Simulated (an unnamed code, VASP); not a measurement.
# CO2 in two plane-wave programs, part 2 of 2

One calculation is typed for both programs; each brings its own data sets. How far apart do they land? The cell is taken from a series of runs on this material, whose earlier steps may have relaxed, scaled, displaced or heated it; both programs get it as it stands.

VASP 6.6.1 and the unnamed code.

So far: The starting structure; the unnamed code: G0W0 gap, PBE0 form with 35 % exact exchange.

## (3) VASP: G0W0 gap, PBE0 form with 35 % exact exchange

Level of this step: G0W0 on PBE0; plane waves and PAW (C_GW, O_GW) (VASP).

The same cell, functional and mesh now go to VASP, with its own data sets.

Lines of VASP's logs that name or quote its potential files are left out.

The run reads the wave functions of an earlier VASP run, which isn't shown here.

File INCAR:

```
SYSTEM = CO2
PREC = Accurate
ENCUT = 440
ISMEAR = 0
SIGMA = 0.01
LREAL = .FALSE.
LHFCALC = .TRUE.
AEXX = 0.25
GGA = PE
LASPH = .TRUE.
NBANDS = 724
PRECFOCK = Fast
ALGO = EVGW0
NELMGW = 1
ENCUTGW = 150
NOMEGA = 64
NBANDSGW = 40
LWAVE = .FALSE.
LCHARG = .FALSE.
```

File POSCAR:

```
CO2
1.0
    5.4970732800      0.0000000000      0.0000000000
    0.0000000000      5.4970732800      0.0000000000
    0.0000000000      0.0000000000      5.4970732800
C O
4 8
Direct
    0.0000000000      0.0000000000      0.0000000000
    0.5000000000      0.0000000000      0.5000000000
    0.5000000000      0.5000000000      0.0000000000
    0.0000000000      0.5000000000      0.5000000000
    0.1225369800      0.1225369800      0.1225369800
    0.3774630200      0.8774630200      0.6225369800
    0.6225369800      0.3774630200      0.8774630200
    0.8774630200      0.6225369800      0.3774630200
    0.8774630200      0.8774630200      0.8774630200
    0.6225369800      0.1225369800      0.3774630200
    0.3774630200      0.6225369800      0.1225369800
    0.1225369800      0.3774630200      0.6225369800
```

File KPOINTS:

```
Automatic mesh
0
Gamma
2 2 2
0 0 0
```

Potentials, in the order of the species: C_GW and O_GW (PBE family, release 64).

Command:

```sh
$ export OMP_NUM_THREADS=3
$ mpirun -np 1 vasp_std
```

Numbers of over 12 decimals in the logs are rounded to 6 here.

Output:

```text
[banner, memory and clock lines left out]
running    1 mpi-ranks, on    1 nodes
 distrk:  each k-point on    1 cores,    1 groups
 distr:  one band on    1 cores,    1 groups
 Offloading initialized ...    1 GPUs detected
 POSCAR found type information on POSCAR C O
 POSCAR found :  2 types and      12 ions
|                                                                             |
|           W    W    AA    RRRRR   N    N  II  N    N   GGGG   !!!           |
|           W    W   A  A   R    R  NN   N  II  NN   N  G    G  !!!           |
|           W    W  A    A  R    R  N N  N  II  N N  N  G       !!!           |
|           W WW W  AAAAAA  RRRRR   N  N N  II  N  N N  G  GGG   !            |
|           WW  WW  A    A  R   R   N   NN  II  N   NN  G    G                |
|           W    W  A    A  R    R  N    N  II  N    N   GGGG   !!!           |
|                                                                             |
|     The default for ENCUTGWSOFT is different in this version of VASP.       |
|     please manually set ENCUTGWSOFT =150 in the INCAR file.                 |
|                                                                             |

 LDA part: xc-table for (Slater+PW92), standard interpolation
 found WAVECAR, reading the header
 POSCAR, INCAR and KPOINTS ok, starting setup
 FFT: planning ... GRIDC
 FFT: planning ... GRID_SOFT
 FFT: planning ... GRID
 reading WAVECAR
 the WAVECAR file was read successfully
 initial charge from wavefunction

 The Fermi energy was updated, please check that it is located mid-gap
 values below the HOMO (VB) or above the LUMO (CB) will cause erroneous energies
 E-fermi :  -0.2221

 calculate exact exchange contribution
 the WAVEDER file was read successfully
energies w=
    0.000    0.000    0.585    0.000    1.168    0.000    1.749    0.000
    2.326    0.000    2.898    0.000    3.465    0.000    4.025    0.000
    4.578    0.000    5.124    0.000    5.662    0.000    6.193    0.000
    6.716    0.000    7.232    0.000    7.743    0.000    8.247    0.000
    8.745    0.000    9.240    0.000    9.730    0.000   10.218    0.000
   10.703    0.000   11.188    0.000   11.673    0.000   12.159    0.000
   12.648    0.000   13.140    0.000   13.638    0.000   14.141    0.000
   14.653    0.000   15.174    0.000   15.707    0.000   16.253    0.000
   16.814    0.000   17.392    0.000   17.992    0.000   18.614    0.000
   19.263    0.000   19.942    0.000   20.655    0.000   21.407    0.000
   22.204    0.000   23.052    0.000   23.959    0.000   24.933    0.000
   25.986    0.000   27.129    0.000   28.377    0.000   29.750    0.000
   31.270    0.000   32.966    0.000   34.872    0.000   37.033    0.000
   39.510    0.000   42.378    0.000   45.742    0.000   49.745    0.000
   54.589    0.000   60.570    0.000   68.139    0.000   78.016    0.000
   91.432    0.000  110.676    0.000  140.541    0.000  193.038    0.000
 responsefunction array rank=     739
 LDA part: xc-table for (Slater+PW92), standard interpolation

 allocating  64 responsefunctions rank=   739
 shmem allocating  64 responsefunctions rank=   739
 response function shared by NCSHMEM nodes    1
 Doing            64  frequencies on each core in blocks of            64
NQ=   1    0.0000    0.0000    0.0000,
|.........|.........|.........|.........|.........|.........|.........|.........
 performed        585000 updates of chi_q(r,r)
 total number of BLAS operations       2560.15 Gflops
NQ=   2    0.5000    0.0000    0.0000,
|.........|.........|.........|.........|.........|.........|.........|.........
 performed       1402000 updates of chi_q(r,r)
 total number of BLAS operations       5602.67 Gflops
NQ=   3    0.5000    0.5000    0.0000,
|.........|.........|.........|.........|.........|.........|.........|.........
 performed       2219000 updates of chi_q(r,r)
 total number of BLAS operations       8627.37 Gflops
NQ=   4    0.5000    0.5000    0.5000,
|.........|.........|.........|.........|.........|.........|.........|.........
 performed       2804000 updates of chi_q(r,r)
 total number of BLAS operations      10744.34 Gflops
 resolving degeneracies of screened two electron integrals

 calculate QP shifts <psi_nk| G(iteration)W_0 |psi_nk>: iteration 1
 entering main loop
```

Hardware: 1 × NVIDIA H100 80GB HBM3 (shared with other runs) with 1 MPI rank × 3 threads of AMD EPYC 7R13 (Zen 3), shared host.

OUTCAR, selected parts (step 3):

```text
ion  position               nearest neighbor table
   1  0.000  0.000  0.000-   5 1.17   9 1.17
   2  0.500  0.000  0.500-   6 1.17  10 1.17
   3  0.500  0.500  0.000-   7 1.17  11 1.17
   4  0.000  0.500  0.500-   8 1.17  12 1.17
   5  0.123  0.123  0.123-   1 1.17
   6  0.377  0.877  0.623-   2 1.17
   7  0.623  0.377  0.877-   3 1.17
   8  0.877  0.623  0.377-   4 1.17
   9  0.877  0.877  0.877-   1 1.17
  10  0.623  0.123  0.377-   2 1.17
  11  0.377  0.623  0.123-   3 1.17
  12  0.123  0.377  0.623-   4 1.17

  LATTYP: Found a simple cubic cell.
 ALAT       =     5.4970732800

 Subroutine GETGRP returns: Found 24 space group operations
 (whereof  6 operations were pure point group operations)

The static configuration has the point symmetry S_6 .
 The point group associated with its full space group is T_h .

 Found      4 irreducible k-points:

   k-points           NKPTS =      4   k-points in BZ     NKDIM =      8   number of bands    NBANDS=    724

   dimension x,y,z NGX =    40 NGY =   40 NGZ =   40
   dimension x,y,z NGXF=    80 NGYF=   80 NGZF=   80

   ENCUT  =  440.0 eV  32.34 Ry    5.69 a.u.   9.40  9.40  9.40*2*pi/ulx,y,z

   NELECT =      64.0000    total number of electrons

  energy-cutoff  :      440.00
  volume of cell :      166.11
      direct lattice vectors                 reciprocal lattice vectors
     5.497073280  0.000000000  0.000000000     0.181914984  0.000000000  0.000000000
     0.000000000  5.497073280  0.000000000     0.000000000  0.181914984  0.000000000
     0.000000000  0.000000000  5.497073280     0.000000000  0.000000000  0.181914984

 k-points in reciprocal lattice and weights: Automatic mesh
   0.00000000  0.00000000  0.00000000       0.125
   0.50000000  0.00000000  0.00000000       0.375
   0.50000000  0.50000000  0.00000000       0.375
   0.50000000  0.50000000  0.50000000       0.125

 E-fermi :  -0.2221

 QP shifts <psi_nk| G(iteration)W_0 |psi_nk>: iteration 1
 for sc-GW calculations column KS-energies equals QP-energies in previous step
 and V_xc(KS)=  KS-energies - (<T + V_ion + V_H > + <T+V_H+V_ion>^1  + <V_x>^1)
 k-point   1 :       0.0000    0.0000    0.0000
  band No.  KS-energies  QP-energies   sigma(KS)   V_xc(KS)     V^pw_x(r,r')   Z            occupation Imag(sigma)
    ...
     29      -5.1711      -6.2678     -22.3089     -21.0144     -24.8141       0.8473       2.0000       0.0391
     30      -5.1711      -6.2678     -22.3089     -21.0144     -24.8141       0.8473       2.0000       0.0391
     31      -4.9307      -5.9837     -22.6127     -21.3691     -25.1113       0.8467       2.0000       0.0397
     32      -4.9307      -5.9837     -22.6127     -21.3691     -25.1113       0.8467       2.0000       0.0397
     33       4.4865       5.4044      -8.0057      -9.0271      -5.1911       0.8987       0.0000      -0.0321
     34       5.8574       8.0188     -12.0477     -14.5057      -9.4541       0.8793       0.0000      -0.0376
     35       5.8574       8.0188     -12.0477     -14.5057      -9.4541       0.8793       0.0000      -0.0376
     36       5.8574       8.0188     -12.0477     -14.5057      -9.4541       0.8793       0.0000      -0.0376
    ...

 k-point   2 :       0.5000    0.0000    0.0000
  band No.  KS-energies  QP-energies   sigma(KS)   V_xc(KS)     V^pw_x(r,r')   Z            occupation Imag(sigma)
    ...
     29      -5.2985      -6.4133     -22.1792     -20.8631     -24.6957       0.8470       2.0000       0.0392
     30      -5.2985      -6.4133     -22.1792     -20.8631     -24.6957       0.8470       2.0000       0.0392
     31      -5.0215      -6.0890     -22.5202     -21.2622     -25.0253       0.8486       2.0000       0.0399
     32      -5.0215      -6.0890     -22.5202     -21.2622     -25.0253       0.8486       2.0000       0.0399
     33       5.7724       7.8023     -11.4663     -13.7686      -8.7922       0.8817       0.0000      -0.0370
     34       5.7724       7.8023     -11.4663     -13.7686      -8.7922       0.8817       0.0000      -0.0370
     35       6.0195       7.7119     -10.2781     -12.1860      -7.4158       0.8870       0.0000      -0.0372
     36       6.0195       7.7119     -10.2781     -12.1860      -7.4158       0.8870       0.0000      -0.0372
    ...

 k-point   3 :       0.5000    0.5000    0.0000
  band No.  KS-energies  QP-energies   sigma(KS)   V_xc(KS)     V^pw_x(r,r')   Z            occupation Imag(sigma)
    ...
     29      -5.2651      -6.3731     -22.2174     -20.9094     -24.7347       0.8472       2.0000       0.0395
     30      -5.2651      -6.3731     -22.2174     -20.9094     -24.7347       0.8472       2.0000       0.0395
     31      -5.2651      -6.3731     -22.2174     -20.9094     -24.7347       0.8472       2.0000       0.0395
     32      -5.2651      -6.3731     -22.2174     -20.9094     -24.7347       0.8472       2.0000       0.0395
     33       5.7622       7.7415     -11.3076     -13.5514      -8.6278       0.8821       0.0000      -0.0367
     34       5.7622       7.7415     -11.3076     -13.5514      -8.6278       0.8821       0.0000      -0.0367
     35       5.7622       7.7415     -11.3076     -13.5514      -8.6278       0.8821       0.0000      -0.0367
     36       5.7622       7.7415     -11.3076     -13.5514      -8.6278       0.8821       0.0000      -0.0367
    ...

 k-point   4 :       0.5000    0.5000    0.5000
  band No.  KS-energies  QP-energies   sigma(KS)   V_xc(KS)     V^pw_x(r,r')   Z            occupation Imag(sigma)
    ...
     29      -5.3152      -6.4382     -22.0829     -20.7578     -24.5877       0.8475       2.0000       0.0390
     30      -5.3152      -6.4382     -22.0829     -20.7578     -24.5877       0.8475       2.0000       0.0390
     31      -5.3152      -6.4382     -22.0829     -20.7578     -24.5877       0.8475       2.0000       0.0390
     32      -5.3152      -6.4382     -22.0829     -20.7578     -24.5877       0.8475       2.0000       0.0390
     33       5.7732       7.9135     -11.9511     -14.3842      -9.3621       0.8797       0.0000      -0.0370
     34       5.7732       7.9135     -11.9511     -14.3842      -9.3621       0.8797       0.0000      -0.0370
     35       5.7732       7.9135     -11.9511     -14.3842      -9.3621       0.8797       0.0000      -0.0370
     36       5.7732       7.9135     -11.9511     -14.3842      -9.3621       0.8797       0.0000      -0.0370
    ...
```

## (4) Comparison

Known differences besides the potentials themselves: exact exchange at q = 0 is treated differently, which shows on coarse meshes; VASP keeps PBE cores, the unnamed code makes them for the functional; fixed occupations in the unnamed code, narrow Gaussian smearing in VASP; the cutoff is 420 eV in the unnamed code and 440 eV in VASP; the unnamed code integrates over frequency by contour deformation, VASP on a grid of NOMEGA points; the unnamed code's G0W0 levels solve the quasiparticle equation, VASP's are linearised. Total energies have different zeros and are not compared.

Compared:

| quantity | unnamed code | VASP | difference |
| --- | --- | --- | --- |
| G0W0 gap on the mesh (eV) | 11.69 | 11.39 | +0.30 |
| Kohn-Sham gap under it (eV) | 10.44 | 9.42 | +1.02 |

## (5) What came out

| Property | Result |
| --- | --- |
| difference in G0W0 gap on the mesh (G0W0 gap, PBE0 form with 35 % exact exchange) | 0.30 eV |

The difference in G0W0 gap on the mesh is 0.30 eV (G0W0 gap, PBE0 form with 35 % exact exchange). Part of the difference in the G0W0 gap can come from VASP's linearised levels. Such differences can come from data sets, numerical settings and the points named under the comparisons, not from the functional's error against experiment.

## Correction: the share of exact exchange, and the frequency grid

The two programs did not start from the same functional. The comparison was meant to have 35 % exact exchange, as the headings say and as the unnamed code was given, but the INCAR of VASP's run of step 3 has AEXX = 0.25. That is a valid input, so VASP had no reason to object, and the first comparison says nothing about the programs. The ground state, the empty bands and the GW step all have to be run again with the right share.

The frequency grid is coarse too. NOMEGA = 64 has to cover frequencies up to 193 eV, and near 10 eV its points are 0.49 eV apart. Unless CSHIFT is set, fewer frequencies also mean a wider broadening of the response, and a wide broadening shifts the quasiparticle levels.

The rerun takes more frequencies, sets the end of the grid's dense part (OMEGAMAX), and fixes CSHIFT so that grid and broadening can be tested one at a time. After a fresh ground state and empty bands, the GW step runs with these changes:

```diff
-AEXX = 0.25
+AEXX = 0.35
-NBANDS = 724
+NBANDS = 725
-NOMEGA = 64
+NOMEGA = 384
+MAXMEM = 1400
+OMEGAMAX = 30
+CSHIFT = 0.2
```

MAXMEM only caps each rank's memory. NBANDS is rounded up to a multiple of the ranks. Started by `mpirun -np 29 vasp_std`, it gives these band edges in OUTCAR:

```text
 k-point   1 :       0.0000    0.0000    0.0000
  band No.  KS-energies  QP-energies   sigma(KS)   V_xc(KS)     V^pw_x(r,r')   Z            occupation Imag(sigma)
    ...
     32      -5.6115      -6.1891     -22.7064     -22.0381     -25.1264       0.8642       2.0000      -0.0207
     33       4.8473       5.5070      -7.7888      -8.5137      -5.0610       0.9100       0.0000      -0.0272
```

All runs of the test:

| run | NOMEGA | OMEGAMAX (eV) | CSHIFT (eV) | spacing near 10 eV (eV) | gap (eV) |
| --- | --- | --- | --- | --- | --- |
| first run | 64 | default | default | 0.49 | 11.388 |
| with AEXX mended | 64 | default | default | 0.51 | 11.690 |
| test | 192 | 30 | 0.4 | 0.30 | 11.696 |
| test | 192 | 30 | 0.2 | 0.30 | 11.700 |
| rerun | 384 | 30 | 0.2 | 0.15 | 11.696 |

Doubling the grid from 192 to 384 points moves the gap by 4 meV. Halving the broadening from 0.4 to 0.2 eV moves it by 4 meV. That leaves about 0.02 eV of doubt from the frequency integration. The first run was on 1 × NVIDIA H100 80GB HBM3 (shared with other runs) with 1 MPI rank × 3 threads of AMD EPYC 7R13 (Zen 3), shared host. The new runs used another build of VASP 6.6.1, on 29 MPI ranks of AMD EPYC (Zen 3) in a virtual machine, shared host.

The quasiparticle gap on this mesh is 11.70 eV, not 11.39 eV: the first set-up put it 0.31 eV (3 %) too low. Convergence in the bands, the response cutoff and the k mesh is a separate matter, which this test doesn't settle.

Beside the unnamed code, whose run is unchanged:

| quantity (eV) | unnamed code | VASP, first | VASP, rerun | difference, first | difference, rerun |
| --- | --- | --- | --- | --- | --- |
| G0W0 gap | 11.69 | 11.39 | 11.70 | +0.30 | -0.01 |
| starting gap | 10.44 | 9.42 | 10.46 | +1.02 | -0.02 |

The two programs' G0W0 gaps were 0.30 eV apart, and now are 0.01 eV apart. Most of the first difference came from VASP's set-up.

[Lines on the potential files, build, host, timing and source positions are cut from VASP's logs without a mark.]

[Logs are printed without paths, hosts, clocks, repeated set-up lines and the standing remarks that a program may print on its own settings, such as how far it seeks lower states.]

[Hosts, paths, dates, database ids (printed as entryN), source tags and the programs' standing remarks are cut or masked in the printed files.]
